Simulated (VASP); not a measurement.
# BaPm3 (I4/mmm) in VASP: reference runs

Aim: a first look at BaPm3 with PBE, on the cell as given.

All numbers are computed with VASP 6.6.1; they aren't measurements. Logs are shortened: lines on timing, memory, paths and dates and some standing lists are left out, and cuts for length are marked.

**1. The crystal as given**

Symmetry: I4/mmm, No. 139, tetragonal system. The conventional cell has a = 5.418 Å, b = 5.418 Å, c = 10.467 Å, α = 90.00°, β = 90.00°, γ = 90.00°. Around Pm (site symmetry 4/mmm) lie 8 Pm at 3.77 Å and 4 Ba at 3.83 Å. Around Pm (site symmetry -4m2) lie 8 Pm at 3.77 to 3.83 Å and 4 Ba at 3.77 Å. Ba (site symmetry 4/mmm) is surrounded by 12 Pm at 3.77 to 3.83 Å.

The cell comes from a database or a generator and needn't be the stable form of this composition.

**2. Single point, PBE, collinear spin, ferromagnetic start**

INCAR reads:

```
SYSTEM = BaPm3
  PREC = Accurate
  ENCUT = 520
  EDIFF = 1E-7
  ISMEAR = -1
  SIGMA = 0.05
  LREAL = .False.
  LASPH = .True.
  NELM = 150
  ALGO = Normal
  ISIF = 2
  LWAVE = .False.
  LCHARG = .True.
  ISPIN = 2
  MAGMOM = 4 4 4 0
  LORBIT = 11
  LMAXMIX = 6
  GGA = PE
  LELF = .True.
  LVHAR = .True.
  NBANDS = 40
```

KPOINTS reads:

```
Automatic mesh
0
Gamma
  7 7 7
  0 0 0
```

POSCAR reads:

```
BaPm3
1.0
   -2.7087810000      2.7087810000      5.2335350000
    2.7087810000     -2.7087810000      5.2335350000
    2.7087810000      2.7087810000     -5.2335350000
Pm Ba
3 1
Direct
    0.5000000000      0.5000000000      0.0000000000
    0.2500000000      0.7500000000      0.5000000000
    0.7500000000      0.2500000000      0.5000000000
    0.0000000000      0.0000000000      0.0000000000
```

Potentials or basis: VASP PAW PBE potentials, release 64 (Pm, Ba_sv).

Launch:

```bash
$ cat potpaw_PBE.64/Pm/POTCAR potpaw_PBE.64/Ba_sv/POTCAR > POTCAR
$ mpirun -np 1 vasp_std > vasp.out
```

OUTCAR:

```text
SYSTEM = BaPm3
   PREC = Accurate
   ENCUT = 520
   EDIFF = 1E-7
   ISMEAR = -1
   LREAL = .False.
   LASPH = .True.
   NELM = 150
   ISIF = 2
   ISPIN = 2
   LORBIT = 11
   GGA = PE

 ion  position               nearest neighbor table
   1  0.500  0.500  0.000-   4 3.83   4 3.83   4 3.83   4 3.83
   2  0.250  0.750  0.500-   4 3.77   4 3.77   4 3.77   4 3.77
   3  0.750  0.250  0.500-   4 3.77   4 3.77   4 3.77   4 3.77
   4  0.000  0.000  0.000-   3 3.77   2 3.77   2 3.77   3 3.77   2 3.77   3 3.77   3 3.77   2 3.77
                             1 3.83   1 3.83   1 3.83   1 3.83

  LATTYP: Found a body centered tetragonal cell.
 ALAT       =     5.4175620000
 C/A-ratio  =     1.9320627987

  Lattice vectors:

 A1 = (  -2.7087810000,   2.7087810000,   5.2335350000)
 A2 = (   2.7087810000,  -2.7087810000,   5.2335350000)
 A3 = (   2.7087810000,   2.7087810000,  -5.2335350000)

Analysis of symmetry for initial positions (statically):
=====================================================================
 Subroutine PRICEL returns:
 Original cell was already a primitive cell.

 Routine SETGRP: Setting up the symmetry group for a
 body centered tetragonal supercell.

 Subroutine GETGRP returns: Found 16 space group operations
 (whereof 16 operations were pure point group operations)
 out of a pool of 16 trial point group operations.

The static configuration has the point symmetry D_4h.

Analysis of symmetry for dynamics (positions and initial velocities):
=====================================================================
 Subroutine PRICEL returns:
 Original cell was already a primitive cell.

 Routine SETGRP: Setting up the symmetry group for a
 body centered tetragonal supercell.

 Subroutine GETGRP returns: Found 16 space group operations
 (whereof 16 operations were pure point group operations)
 out of a pool of 16 trial point group operations.

The dynamic configuration has the point symmetry D_4h.

Analysis of structural, dynamic, and magnetic symmetry:
=====================================================================
 Subroutine PRICEL returns:
 Original cell was already a primitive cell.

 Routine SETGRP: Setting up the symmetry group for a
 body centered tetragonal supercell.

 Subroutine GETGRP returns: Found 16 space group operations
 (whereof 16 operations were pure point group operations)
 out of a pool of 16 trial point group operations.

The overall configuration has the point symmetry D_4h.

 Subroutine INISYM returns: Found 16 space group operations
 (whereof 16 operations are pure point group operations),
 and found     1 'primitive' translations

----------------------------------------------------------------------------------------

                                     Primitive cell

  volume of cell :     153.6041

  direct lattice vectors                    reciprocal lattice vectors
    -2.708781000  2.708781000  5.233535000     0.000000000  0.184584874  0.095537720
     2.708781000 -2.708781000  5.233535000     0.184584874  0.000000000  0.095537720
     2.708781000  2.708781000 -5.233535000     0.184584874  0.184584874  0.000000000

  length of vectors
     6.485744183  6.485744183  6.485744183     0.207843767  0.207843767  0.261042432

  position of ions in fractional coordinates (direct lattice)
     0.500000000  0.500000000  0.000000000
     0.250000000  0.750000000  0.500000000
     0.750000000  0.250000000  0.500000000
     0.000000000  0.000000000  0.000000000

  ion indices of the primitive-cell ions
   primitive index   ion index
                 1           1
                 2           2
                 3           3
                 4           4

----------------------------------------------------------------------------------------

 KPOINTS: Automatic mesh

Automatic generation of k-mesh.
 Grid dimensions read from file:
 generate k-points for:    7    7    7

 Generating k-lattice:

  Cartesian coordinates                     Fractional coordinates (reciprocal lattice)
     0.000000000  0.026369268  0.013648246     0.142857143  0.000000000 -0.000000000
     0.026369268  0.000000000  0.013648246     0.000000000  0.142857143 -0.000000000
     0.026369268  0.026369268  0.000000000     0.000000000  0.000000000  0.142857143

  Length of vectors
     0.029691967  0.029691967  0.037291776

  Shift w.r.t. Gamma in fractional coordinates (k-lattice)
     0.000000000  0.000000000  0.000000000

 Subroutine IBZKPT returns following result:
 ===========================================

 Found     40 irreducible k-points:

 Following reciprocal coordinates:
            Coordinates               Weight
  0.000000  0.000000  0.000000      1.000000
  0.142857  0.000000  0.000000      8.000000
  0.285714  0.000000 -0.000000      8.000000
  0.428571  0.000000 -0.000000      8.000000
  0.142857  0.142857  0.000000      8.000000
  0.285714  0.142857  0.000000     16.000000
[... 16 lines left out ...]
 -0.142857  0.285714  0.142857      8.000000
 -0.428571  0.428571  0.142857      8.000000
 [... further k-points ...]
   k-points           NKPTS =     40   k-points in BZ     NKDIM =     40   number of bands    NBANDS=     40
   number of dos      NEDOS =    301   number of ions     NIONS =      4
   total plane-waves  NPLWV = 110592
   dimension x,y,z NGX =    48 NGY =   48 NGZ =   48
   dimension x,y,z NGXF=    96 NGYF=   96 NGZF=   96
   ions per type =               3   1
   NGX,Y,Z   is equivalent  to a cutoff of  12.30, 12.30, 12.30 a.u.
   NGXF,Y,Z  is equivalent  to a cutoff of  24.61, 24.61, 24.61 a.u.
 SYSTEM =  BaPm3
   PREC   = accura    normal or accurate (medium, high low for compatibility)
   ISTART =      0    job   : 0-new  1-cont  2-samecut
   ICHARG =      2    charge: 1-file 2-atom 10-const
   ISPIN  =      2    spin polarized calculation?
   LNONCOLLINEAR =      F non collinear calculations
   LSORBIT =      F    spin-orbit coupling
   LASPH  =      T    aspherical Exc in radial PAW
   ENCUT  =  520.0 eV  38.22 Ry    6.18 a.u.  12.06 12.06 12.06*2*pi/ulx,y,z
   NELM   =    150;   NELMIN=  2; NELMDL= -5     # of ELM steps
   EDIFF  = 0.1E-06   stopping-criterion for ELM
   LREAL  =      F    real-space projection
   EDIFFG = 0.1E-05   stopping-criterion for IOM
   NSW    =      0    number of steps for IOM
   IBRION =     -1    ionic relax: 0-MD 1-quasi-New 2-CG
   NFREE  =      0    steps in history (QN), initial steepest desc. (CG)
   ISIF   =      2    stress and relaxation
   ISYM   =      2    0-nonsym 1-usesym 2-fastsym
   POTIM  = 0.5000    time-step for ionic-motion
   TEBEG  =    0.0;   TEEND  =   0.0 temperature during run
   PSTRESS=    0.0 pullay stress
   NELECT =      55.0000    total number of electrons
   NUPDOWN=      -1.0000    fix difference up-down
   EMIN   =  10.00;   EMAX   =-10.00  energy-range for DOS
   EFERMI =   0.00;   METHOD = LEGACY
   ISMEAR =    -1;   SIGMA  =   0.05  broadening in eV -4-tet -1-fermi 0-gaus
   EFERMI_NEDOS =   21; number of points for ismear=-14 and -15
   IALGO  =     38    algorithm
   IMIX   =      4    mixing-type and parameters
     AMIX     =   0.40;   BMIX     =  1.00
     AMIX_MAG =   1.60;   BMIX_MAG =  1.00
  volume/ion in A,a.u.               =      38.40       259.14
  Fermi-wavevector in a.u.,A,eV,Ry     =   1.162505  2.196816 18.387150  1.351417
  Thomas-Fermi vector in A             =   2.299065
   LORBIT       =     11    0 simple, 1 ext, 2 COOP (PROOUT), +10 PAW based schemes
   GGA     = PE    functional components
   LHFCALC =     F    Hartree Fock is set to
   AEXX    =    0.0000 exact exchange contribution
   IVDW    =     0    specifies the selected vdW correction
   LEPSILON=     F    determine dielectric tensor
   LRPA    =     F    only Hartree local field effects (RPA)
 spin polarized calculation
  energy-cutoff  :      520.00
  volume of cell :      153.60
 maximum number of plane-waves:      4157
   NGX = 25   NGY = 25   NGZ = 25

 number of electron      54.9999998 magnetization      16.7502180

 Free energy of the ion-electron system (eV)
  ---------------------------------------------------
  ext. energy  EPLUGINS =         0.00000000
  ---------------------------------------------------
  free energy    TOTEN  =       -24.53394554 eV

  energy without entropy =      -24.34190220  energy(sigma->0) =      -24.43792387

 E-fermi :   4.7342     XC(G=0):  -9.2651

 val. band max:        4.7335954197   @ k =  -0.4286  -0.4286   0.2857
 cond. band min:       4.7368521113   @ k =   0.0000   0.0000   0.0000
 fundamental gap:      0.0032566917
 Fermi energy:         4.7342275394

 spin component 1

 k-point     1 :       0.0000    0.0000    0.0000
  band No.  band energies     occupation
      1     -34.0390      1.00000
      2     -33.9724      1.00000
      3     -33.9581      1.00000
      4     -23.1678      1.00000
      5     -14.7743      1.00000
      6     -14.5947      1.00000
[... 31 lines left out ...]
     38       4.8900      0.04248
     39       4.9531      0.01239
[... 964 lines left out ...]
     38       4.8883      0.04385
     39       4.9052      0.03168

 [... further k-points ...]

 spin component 2

 k-point     1 :       0.0000    0.0000    0.0000
  band No.  band energies     occupation
      1     -31.8255      1.00000
      2     -31.7471      1.00000
      3     -31.7349      1.00000
      4     -23.0746      1.00000
      5     -13.1946      1.00000
      6     -12.9174      1.00000
[... 31 lines left out ...]
     38       7.7538      0.00000
     39       7.9111      0.00000
[... 964 lines left out ...]
     38       7.7708      0.00000
     39       7.8249      0.00000

 [... further k-points ...]

 [bands above 39 left out]

------------------------ aborting loop because EDIFF is reached ----------------------------------------

  FORCE on cell =-STRESS in cart. coord.  units (eV):
  Direction    XX          YY          ZZ          XY          YZ          ZX
  --------------------------------------------------------------------------------------
  -------------------------------------------------------------------------------------
  Total        1.6022111      1.6022111      1.7301221      0.0000000      0.0000000      0.0000000
  in kB       16.7119608     16.7119608     18.0461439      0.0000000      0.0000000      0.0000000
  external PRESSURE =      17.1566885 kB  Pullay stress =       0.0000000 kB

 VOLUME and BASIS-vectors are now :
 -----------------------------------------------------------------------------
  energy-cutoff  :      520.00
  volume of cell :      153.60
      direct lattice vectors                 reciprocal lattice vectors
    -2.708781000  2.708781000  5.233535000     0.000000000  0.184584874  0.095537720
     2.708781000 -2.708781000  5.233535000     0.184584874  0.000000000  0.095537720
     2.708781000  2.708781000 -5.233535000     0.184584874  0.184584874  0.000000000

 POSITION                                       TOTAL-FORCE (eV/Angst)
 -----------------------------------------------------------------------------------
      0.00000      0.00000      5.23353        -0.000000     -0.000000      0.000000
      2.70878      0.00000      2.61677         0.000000      0.000000     -0.000000
      0.00000      2.70878      2.61677        -0.000000      0.000000      0.000000
      0.00000      0.00000      0.00000        -0.000000     -0.000000      0.000000
 -----------------------------------------------------------------------------------
    total drift:                                0.000000     -0.000000      0.000000

  FREE ENERGIE OF THE ION-ELECTRON SYSTEM (eV)
  ---------------------------------------------------
  free  energy   TOTEN  =       -24.5339455353 eV

  energy  without entropy=      -24.3419022029  energy(sigma->0) =      -24.43792387

 total charge

# of ion       s       p       d       f       tot
--------------------------------------------------
    1        2.050   5.487   0.447   4.422  12.405
    2        2.052   5.486   0.440   4.431  12.408
    3        2.052   5.486   0.440   4.431  12.408
    4        2.073   5.497   0.521   0.000   8.091
--------------------------------------------------
tot          8.227  21.956   1.847  13.284  45.313

 magnetization (x)

# of ion       s       p       d       f       tot
--------------------------------------------------
    1       -0.004   0.028   0.234   4.413   4.671
    2       -0.005   0.029   0.232   4.422   4.678
    3       -0.005   0.029   0.232   4.422   4.678
    4        0.016   0.015   0.157   0.000   0.189
--------------------------------------------------
tot          0.004   0.101   0.854  13.258  14.216
```

Run time: 48 min. Hardware: 1 thread of AMD EPYC 9R45 (Zen 5), shared host; peak memory 0.64 GiB.

Results:

| Quantity | Value |
| --- | --- |
| Free energy | -24.5339 eV |
| Pressure | 1.7 GPa |
| Band gap on the k mesh | none (metal or under the smearing width) |
| Net moment | 16.75 μB per cell |
| Site moments | Pm +4.67, +4.68; Ba +0.19 μB |
| Valence electrons inside the program's atomic spheres | Pm 12.40, 12.41; Ba 8.09 |

Stress tensor (GPa, compression positive):
```
1.67 0.00 0.00
0.00 1.67 0.00
0.00 0.00 1.80
```

Levels at points of the mesh, in eV from the Fermi level:
Spin up:
```csv
k point,band 33,band 34,band 35,band 36,band 37,band 38,band 39,band 40
"(0.00, 0.00, 0.00)",-0.10,-0.10,-0.02,-0.02,0.00,0.16,0.22,0.31
```
Spin down:
| k point | band 17 | band 18 | band 19 | band 20 | band 21 | band 22 |
| --- | --- | --- | --- | --- | --- | --- |
| (0.00, 0.00, 0.00) | -3.01 | -1.13 | -0.15 | -0.08 | 0.29 | 1.33 |

Caveat: the magnetic or orbital state may not be the lowest; spin-orbit coupling is left out, which moves the levels of the heavy elements; without U or exact exchange the f levels are misplaced, which can close gaps and shift moments and volumes. The state reached can hang on the start; a lower one may exist.

Follow-up:

There is a warning in the output of the VASP run above:

```
Your highest band is occupied at some k-points! Unless you are
performing a calculation for an insulator or semiconductor, without
unoccupied bands, you have included TOO FEW BANDS!! Please increase
the parameter NBANDS in file INCAR to ensure that the highest band
is unoccupied at all k-points. It is always recommended to include
a few unoccupied bands to accelerate the convergence of
molecular-dynamics runs (even for insulators or semiconductors),
since the presence of unoccupied bands improves wavefunction
prediction and helps to suppress 'band-crossings'.
```

With 40 bands the highest one wasn't always empty. A run without an empty band can't tell whether further states should be occupied, and if they should, its results are off.

The run was repeated with this line in the INCAR, and nothing else changed:

```
NBANDS = 56
```

The warning no longer appears.

|  | first run | second run |
| --- | --- | --- |
| energy per atom, σ → 0 (eV) | -6.1095 | -6.0934 |
| pressure (GPa) | 1.72 | 1.66 |
| size of the cell's net moment (μB) | 16.75 | 16.83 |

With the change the energy per atom rises by 0.0161 eV and the net moment rises by 0.08 μB. The second run ends at a higher free energy than the first, so it may have settled in another state. The other settings and the input cell are as before, and weren't tested.

Both runs used VASP 6.6.1, the later one in a build with local bug fixes that don't change this comparison. The second took 51 min on one core of an Intel Xeon Platinum 8375C, on a shared host.
